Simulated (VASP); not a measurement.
# AlP in VASP: a series of runs, part 2 of 3

VASP 6.6.1.

### Step 3. Work function, PBEsol

This run uses another cell than the first one, of 24.28 Å³/atom, 0.627 times its volume.

INCAR

```
ALGO = Fast
DIPOL = 0.5 0.5 0.500
EDIFF = 1E-7
ENCUT = 520
GGA = PS
IDIPOL = 3
ISIF = 2
ISMEAR = 0
KPAR = 8
LASPH = True
LCHARG = True
LDIPOL = True
LREAL = False
LVACPOTAV = True
LVHAR = True
LWAVE = False
NELM = 80
PREC = Accurate
SIGMA = 0.05
```

KPOINTS

```
k-points
0
Gamma
  4 6 1
```

POSCAR

```
AlP
1.0
    5.4510000000      0.0000000000      0.0000000000
    0.0000000000      3.8544390640      0.0000000000
    0.0000000000      0.0000000000     18.4905367259
Al P
8 8
Direct
    0.5000000000      0.5000000000      0.1352042960
    0.0000000000      0.0000000000      0.2394316400
    0.5000000000      0.5000000000      0.3436589841
    0.0000000000      0.0000000000      0.4478863280
    0.5000000000      0.5000000000      0.5521136720
    0.0000000000      0.0000000000      0.6563410159
    0.5000000000      0.5000000000      0.7605683600
    0.0000000000      0.0000000000      0.8647957040
    0.7500000000      0.0000000000      0.1352042960
    0.2500000000      0.5000000000      0.2394316400
    0.7500000000      0.0000000000      0.3436589841
    0.2500000000      0.5000000000      0.4478863280
    0.7500000000      0.0000000000      0.5521136720
    0.2500000000      0.5000000000      0.6563410159
    0.7500000000      0.0000000000      0.7605683600
    0.2500000000      0.5000000000      0.8647957040
```

Potentials or basis: VASP PAW PBE potentials, release 64 (Al, P).

Launch:

```sh
$ cat potpaw_PBE.64/Al/POTCAR potpaw_PBE.64/P/POTCAR > POTCAR
$ mpirun -np 8 vasp_std > vasp.out
```

OUTCAR:

```text
EDIFF = 1E-7
   ENCUT = 520
   GGA = PS
   ISIF = 2
   ISMEAR = 0
   LASPH = True
   LREAL = False
   NELM = 80
   PREC = Accurate

 ion  position               nearest neighbor table
   1  0.500  0.500  0.135-   9 2.36   9 2.36  10 2.36
   2  0.000  0.000  0.239-  10 2.36  10 2.36   9 2.36  11 2.36
   3  0.500  0.500  0.344-  12 2.36  11 2.36  11 2.36  10 2.36
   4  0.000  0.000  0.448-  11 2.36  12 2.36  12 2.36  13 2.36
   5  0.500  0.500  0.552-  14 2.36  13 2.36  13 2.36  12 2.36
   6  0.000  0.000  0.656-  13 2.36  14 2.36  14 2.36  15 2.36
   7  0.500  0.500  0.761-  15 2.36  15 2.36  16 2.36  14 2.36
   8  0.000  0.000  0.865-  16 2.36  16 2.36  15 2.36
   9  0.750  0.000  0.135-   1 2.36   1 2.36   2 2.36
  10  0.250  0.500  0.239-   2 2.36   2 2.36   1 2.36   3 2.36
  11  0.750  0.000  0.344-   4 2.36   3 2.36   3 2.36   2 2.36
  12  0.250  0.500  0.448-   3 2.36   4 2.36   4 2.36   5 2.36
  13  0.750  0.000  0.552-   6 2.36   5 2.36   5 2.36   4 2.36
  14  0.250  0.500  0.656-   5 2.36   6 2.36   6 2.36   7 2.36
  15  0.750  0.000  0.761-   7 2.36   7 2.36   8 2.36   6 2.36
  16  0.250  0.500  0.865-   8 2.36   8 2.36   7 2.36

  LATTYP: Found a simple orthorhombic cell.
 ALAT       =     3.8544390640
 B/A-ratio  =     1.4142135625
 C/A-ratio  =     4.7972056164

  Lattice vectors:

 A1 = (   0.0000000000,  -3.8544390640,   0.0000000000)
 A2 = (   5.4510000000,   0.0000000000,   0.0000000000)
 A3 = (   0.0000000000,   0.0000000000,  18.4905367259)

Analysis of symmetry for initial positions (statically):
=====================================================================
 Subroutine PRICEL returns:
 Original cell was already a primitive cell.

 Routine SETGRP: Setting up the symmetry group for a
 simple orthorhombic supercell.

 Subroutine GETGRP returns: Found  4 space group operations
 (whereof  2 operations were pure point group operations)
 out of a pool of  8 trial point group operations.

The static configuration has the point symmetry C_1h.
[... 159 lines left out ...]
   LEPSILON=     F    determine dielectric tensor
   LRPA    =     F    only Hartree local field effects (RPA)
 non-spin polarized calculation
 RMM-DIIS sequential band-by-band and
 Gauss-broadening in eV      SIGMA  =   0.05
  energy-cutoff  :      520.00
  volume of cell :      388.50
 maximum number of plane-waves:     10522
 NGX is ok and might be reduce to    42
   NGX = 21   NGY = 15   NGZ = 69

 dipolmoment           0.000000      0.000000      0.000000 electrons x Angstroem

 number of electron      64.0000007 magnetization

 dipolmoment           0.000000      0.000000     -0.000000 electrons x Angstroem

 Free energy of the ion-electron system (eV)
  ---------------------------------------------------
  ext. energy  EPLUGINS =         0.00000000
  ---------------------------------------------------
  free energy    TOTEN  =       -84.03241907 eV

  energy without entropy =      -84.03241907  energy(sigma->0) =      -84.03241907

 E-fermi :   3.3439     XC(G=0):  -8.4067

 val. band max:        3.1112525039   @ k =   0.2500   0.1667   0.0000
 cond. band min:       4.1610542410   @ k =   0.0000   0.5000   0.0000
 fundamental gap:      1.0498017371
 Fermi energy:         3.3438657175

 k-point     1 :       0.0000    0.0000    0.0000
  band No.  band energies     occupation
      1      -8.4827      2.00000
      2      -8.1613      2.00000
      3      -7.6883      2.00000
      4      -7.0735      2.00000
      5      -6.5045      2.00000
      6      -6.2350      2.00000
[... 517 lines left out ...]
     40       7.1982      0.00000
     41       7.4735      0.00000

------------------------ aborting loop because EDIFF is reached ----------------------------------------

  FORCE on cell =-STRESS in cart. coord.  units (eV):
  Direction    XX          YY          ZZ          XY          YZ          ZX
  --------------------------------------------------------------------------------------
  -------------------------------------------------------------------------------------
  Total       -2.3529795     -1.3975773      0.1779370      0.0000000      0.0000000      0.0000000
  in kB       -9.7038001     -5.7636759      0.7338206      0.0000000      0.0000000      0.0000000
  external PRESSURE =      -4.9112184 kB  Pullay stress =       0.0000000 kB

 VOLUME and BASIS-vectors are now :
 -----------------------------------------------------------------------------
  energy-cutoff  :      520.00
  volume of cell :      388.50
      direct lattice vectors                 reciprocal lattice vectors
     5.451000000  0.000000000  0.000000000     0.183452578  0.000000000  0.000000000
     0.000000000  3.854439064  0.000000000     0.000000000  0.259441123  0.000000000
     0.000000000  0.000000000 18.490536726     0.000000000  0.000000000  0.054081718

 POSITION                                       TOTAL-FORCE (eV/Angst)
 -----------------------------------------------------------------------------------
      2.72550      1.92722      2.50000         1.313663      0.000000      1.340114
      0.00000      0.00000      4.42722        -0.371706      0.000000      0.024456
      2.72550      1.92722      6.35444         0.250466      0.000000      0.093009
      0.00000      0.00000      8.28166        -0.040675      0.000000     -0.023039
      2.72550      1.92722     10.20888        -0.040675      0.000000      0.023039
      0.00000      0.00000     12.13610         0.250466      0.000000     -0.093009
[... 8 lines left out ...]
      4.08825      0.00000     14.06332        -0.537353      0.000000      0.533424
      1.36275      1.92722     15.99054        -0.576412      0.000000      1.230181
 -----------------------------------------------------------------------------------
    total drift:                                0.000662     -0.000000     -0.000000

  FREE ENERGIE OF THE ION-ELECTRON SYSTEM (eV)
  ---------------------------------------------------
  free  energy   TOTEN  =       -84.0324190655 eV

  energy  without entropy=      -84.0324190655  energy(sigma->0) =      -84.03241907
```

OSZICAR:

```text
N       E                     dE             d eps       ncg     rms          rms(c)
DAV:   1     0.226407754567E+03    0.22641E+03   -0.23814E+04   984   0.126E+03
DAV:   2    -0.625837971122E+02   -0.28899E+03   -0.27495E+03  1264   0.185E+02
[... 11 lines left out ...]
RMM:  14    -0.840324129924E+02   -0.69129E-06   -0.17422E-04  1287   0.467E-02    0.111E-02
RMM:  15    -0.840324169729E+02   -0.39805E-05   -0.43680E-05  1370   0.208E-02    0.609E-03
RMM:  16    -0.840324193287E+02   -0.23558E-05   -0.18590E-05  1198   0.120E-02    0.761E-03
RMM:  17    -0.840324189627E+02    0.36605E-06   -0.34970E-06  1176   0.634E-03    0.227E-03
RMM:  18    -0.840324191276E+02   -0.16496E-06   -0.14853E-06  1115   0.445E-03    0.123E-03
RMM:  19    -0.840324190655E+02    0.62136E-07   -0.51630E-07   930   0.237E-03
   1 F= -.84032419E+02 E0= -.84032419E+02  d E =-.187438E-11
```

stdout:

```text
POSCAR found type information on POSCAR AlP
 POSCAR found :  2 types and      16 ions
 scaLAPACK will be used
 -----------------------------------------------------------------------------
|                                                                             |
[... 92 lines left out ...]
|     field-free region was found. Please increase the size of  your cell     |
|     in the dimension of the dipole correction to obtain accurate            |
|     workfunction values.                                                    |
|                                                                             |
 -----------------------------------------------------------------------------
```

It took 73 s on 8 MPI ranks of Intel Xeon Platinum 8488C (Sapphire Rapids), shared host; peak memory 0.49 GiB.

What came out:

```
Free energy            : -84.0324 eV
Largest force          : 1.877 eV/Å
Band gap on the k mesh : 1.05 eV, indirect (least direct gap 1.15 eV)
```

Forces on the atoms (eV/Å):
```
Al   1.314  0.000  1.340
Al  -0.372  0.000  0.024
Al   0.250  0.000  0.093
Al  -0.041  0.000 -0.023
Al  -0.041  0.000  0.023
Al   0.250  0.000 -0.093
Al  -0.372  0.000 -0.024
Al   1.314  0.000 -1.340
P   -0.576  0.000 -1.230
P   -0.537  0.000 -0.533
P   -0.001  0.000  0.128
P   -0.037  0.000 -0.102
P   -0.037  0.000  0.102
P   -0.001  0.000 -0.128
P   -0.537  0.000  0.533
P   -0.576  0.000  1.230
```

Caveat: the PAW data sets were made with another functional, which shifts forces and pressure a little.

### Step 4. Work function, PBEsol

This run uses another cell than the first one, of 30.85 Å³/atom, 0.797 times its volume.

INCAR is that of step 3.

KPOINTS is that of step 3.

POSCAR

```
AlP
1.0
    5.4510000000      0.0000000000      0.0000000000
    0.0000000000      3.8544390640      0.0000000000
    0.0000000000      0.0000000000     23.4905367259
Al P
8 8
Direct
    0.5000000000      0.5000000000      0.2128516712
    0.0000000000      0.0000000000      0.2948940509
    0.5000000000      0.5000000000      0.3769364306
    0.0000000000      0.0000000000      0.4589788102
    0.5000000000      0.5000000000      0.5410211898
    0.0000000000      0.0000000000      0.6230635694
    0.5000000000      0.5000000000      0.7051059491
    0.0000000000      0.0000000000      0.7871483288
    0.7500000000      0.0000000000      0.2128516712
    0.2500000000      0.5000000000      0.2948940509
    0.7500000000      0.0000000000      0.3769364306
    0.2500000000      0.5000000000      0.4589788102
    0.7500000000      0.0000000000      0.5410211898
    0.2500000000      0.5000000000      0.6230635694
    0.7500000000      0.0000000000      0.7051059491
    0.2500000000      0.5000000000      0.7871483288
```

Potentials or basis: VASP PAW PBE potentials, release 64 (Al, P).

Launch:

```sh
$ cat potpaw_PBE.64/Al/POTCAR potpaw_PBE.64/P/POTCAR > POTCAR
$ mpirun -np 8 vasp_std > vasp.out
```

OUTCAR:

```text
EDIFF = 1E-7
   ENCUT = 520
   GGA = PS
   ISIF = 2
   ISMEAR = 0
   LASPH = True
   LREAL = False
   NELM = 80
   PREC = Accurate

 ion  position               nearest neighbor table
   1  0.500  0.500  0.213-   9 2.36   9 2.36  10 2.36
   2  0.000  0.000  0.295-  10 2.36  10 2.36  11 2.36   9 2.36
   3  0.500  0.500  0.377-  12 2.36  11 2.36  11 2.36  10 2.36
   4  0.000  0.000  0.459-  13 2.36  11 2.36  12 2.36  12 2.36
   5  0.500  0.500  0.541-  12 2.36  14 2.36  13 2.36  13 2.36
   6  0.000  0.000  0.623-  13 2.36  14 2.36  14 2.36  15 2.36
   7  0.500  0.500  0.705-  15 2.36  15 2.36  16 2.36  14 2.36
   8  0.000  0.000  0.787-  16 2.36  16 2.36  15 2.36
   9  0.750  0.000  0.213-   1 2.36   1 2.36   2 2.36
  10  0.250  0.500  0.295-   2 2.36   2 2.36   3 2.36   1 2.36
  11  0.750  0.000  0.377-   4 2.36   3 2.36   3 2.36   2 2.36
  12  0.250  0.500  0.459-   5 2.36   3 2.36   4 2.36   4 2.36
  13  0.750  0.000  0.541-   4 2.36   6 2.36   5 2.36   5 2.36
  14  0.250  0.500  0.623-   5 2.36   6 2.36   6 2.36   7 2.36
  15  0.750  0.000  0.705-   7 2.36   7 2.36   8 2.36   6 2.36
  16  0.250  0.500  0.787-   8 2.36   8 2.36   7 2.36

  LATTYP: Found a simple orthorhombic cell.
 ALAT       =     3.8544390640
 B/A-ratio  =     1.4142135625
[... 215 lines left out ...]
      3      -9.3986      2.00000
      4      -8.7863      2.00000
      5      -8.2136      2.00000
      6      -7.9510      2.00000
[... 517 lines left out ...]
     40       5.4707      0.00000
     41       5.6835      0.00000

------------------------ aborting loop because EDIFF is reached ----------------------------------------

  FORCE on cell =-STRESS in cart. coord.  units (eV):
  Direction    XX          YY          ZZ          XY          YZ          ZX
  --------------------------------------------------------------------------------------
  -------------------------------------------------------------------------------------
  Total       -2.4164654     -1.4062938      0.6844722      0.0000000      0.0000000      0.0000000
  in kB       -7.8444203     -4.5651635      2.2219593      0.0000000      0.0000000      0.0000000
  external PRESSURE =      -3.3958749 kB  Pullay stress =       0.0000000 kB

 VOLUME and BASIS-vectors are now :
 -----------------------------------------------------------------------------
  energy-cutoff  :      520.00
  volume of cell :      493.55
      direct lattice vectors                 reciprocal lattice vectors
     5.451000000  0.000000000  0.000000000     0.183452578  0.000000000  0.000000000
     0.000000000  3.854439064  0.000000000     0.000000000  0.259441123  0.000000000
     0.000000000  0.000000000 23.490536726     0.000000000  0.000000000  0.042570334

 POSITION                                       TOTAL-FORCE (eV/Angst)
 -----------------------------------------------------------------------------------
      2.72550      1.92722      5.00000         1.342581      0.000000      1.440557
      0.00000      0.00000      6.92722        -0.379135      0.000000      0.023458
      2.72550      1.92722      8.85444         0.256578      0.000000      0.089979
      0.00000      0.00000     10.78166        -0.039530      0.000000     -0.025581
      2.72550      1.92722     12.70888        -0.039530      0.000000      0.025581
      0.00000      0.00000     14.63610         0.256578      0.000000     -0.089979
[... 8 lines left out ...]
      4.08825      0.00000     16.56332        -0.550501      0.000000      0.528993
      1.36275      1.92722     18.49054        -0.583271      0.000000      1.210525
 -----------------------------------------------------------------------------------
    total drift:                               -0.000119     -0.000000      0.000000

  FREE ENERGIE OF THE ION-ELECTRON SYSTEM (eV)
  ---------------------------------------------------
  free  energy   TOTEN  =       -83.9635271804 eV

  energy  without entropy=      -83.9635271804  energy(sigma->0) =      -83.96352718

 vacuum level on the upper side and lower side of the slab         6.354         6.354
```

stdout:

```text
POSCAR found type information on POSCAR AlP
 POSCAR found :  2 types and      16 ions
 scaLAPACK will be used
 -----------------------------------------------------------------------------
|                                                                             |
[... 42 lines left out ...]
|     field-free region was found. Please increase the size of  your cell     |
|     in the dimension of the dipole correction to obtain accurate            |
|     workfunction values.                                                    |
|                                                                             |
 -----------------------------------------------------------------------------
```

Wall time 1.8 min (8 MPI ranks of Intel Xeon Platinum 8488C (Sapphire Rapids), shared host); peak memory 0.6 GiB.

Results:

```yaml
Free_energy: -83.9635 eV
Largest_force: 1.969 eV/Å
Band_gap_on_the_k_mesh: 1.04 eV, indirect (least direct gap 1.11 eV)
Ionisation_potential_of_the_upper_face: 4.96 eV
```

Forces in eV/Å, atoms in the order of the input:
```
Al   1.343  0.000  1.441
Al  -0.379  0.000  0.023
Al   0.257  0.000  0.090
Al  -0.040  0.000 -0.026
Al  -0.040  0.000  0.026
Al   0.257  0.000 -0.090
Al  -0.379  0.000 -0.023
Al   1.343  0.000 -1.441
P   -0.583  0.000 -1.211
P   -0.551  0.000 -0.529
P   -0.005  0.000  0.130
P   -0.042  0.000 -0.096
P   -0.042  0.000  0.096
P   -0.005  0.000 -0.130
P   -0.551  0.000  0.529
P   -0.583  0.000  1.211
```

Caveat: the PAW data sets were made with another functional, which shifts forces and pressure a little.

(Continued in part 3 of 3.)

Checking the settings:

There is a warning in the output of one of the VASP runs behind these results (AlP, PBEsol, 4×6×1 mesh):

```
The minimum charge density times volume of the cell along the axis
of the dipole correction is larger 1E-1, which could mean that your
workfunction is not accurate as there is no field free region in
your cell. Please consider either increasing the size of your cell
along the dipole correction (vacuum dimension) or perhaps
increasing the precision of your calculation.
```

The vacuum is too thin. The density hasn't died away where the dipole correction puts its step in the potential, so the correction isn't reliable.

The run was repeated with 8 Å more vacuum around the slab, and nothing else changed.

The warning no longer appears.

|  | first run | second run |
| --- | --- | --- |
| gap on the k mesh (eV) | 1.05 | 1.04 |
| energy per atom, σ → 0 (eV) | -5.2520 | -5.2478 |
| largest force on an atom (eV/Å) | 1.877 | 1.969 |

With the change the largest force rises by 0.092 eV/Å and the energy per atom rises by 0.0042 eV. As far as this setting goes, the second run's values are the better ones. The other settings are as before, and weren't tested. A separate warning, that VASP found no points to average the vacuum level over, does appear in the second run's output, so the level should be checked against the potential. The second run is a new one, and none of those above.

Both runs used VASP 6.6.1, the later one in a build with local bug fixes that don't change this comparison. The second took 10 min on one core of an Intel Xeon Platinum 8375C, on a shared host.
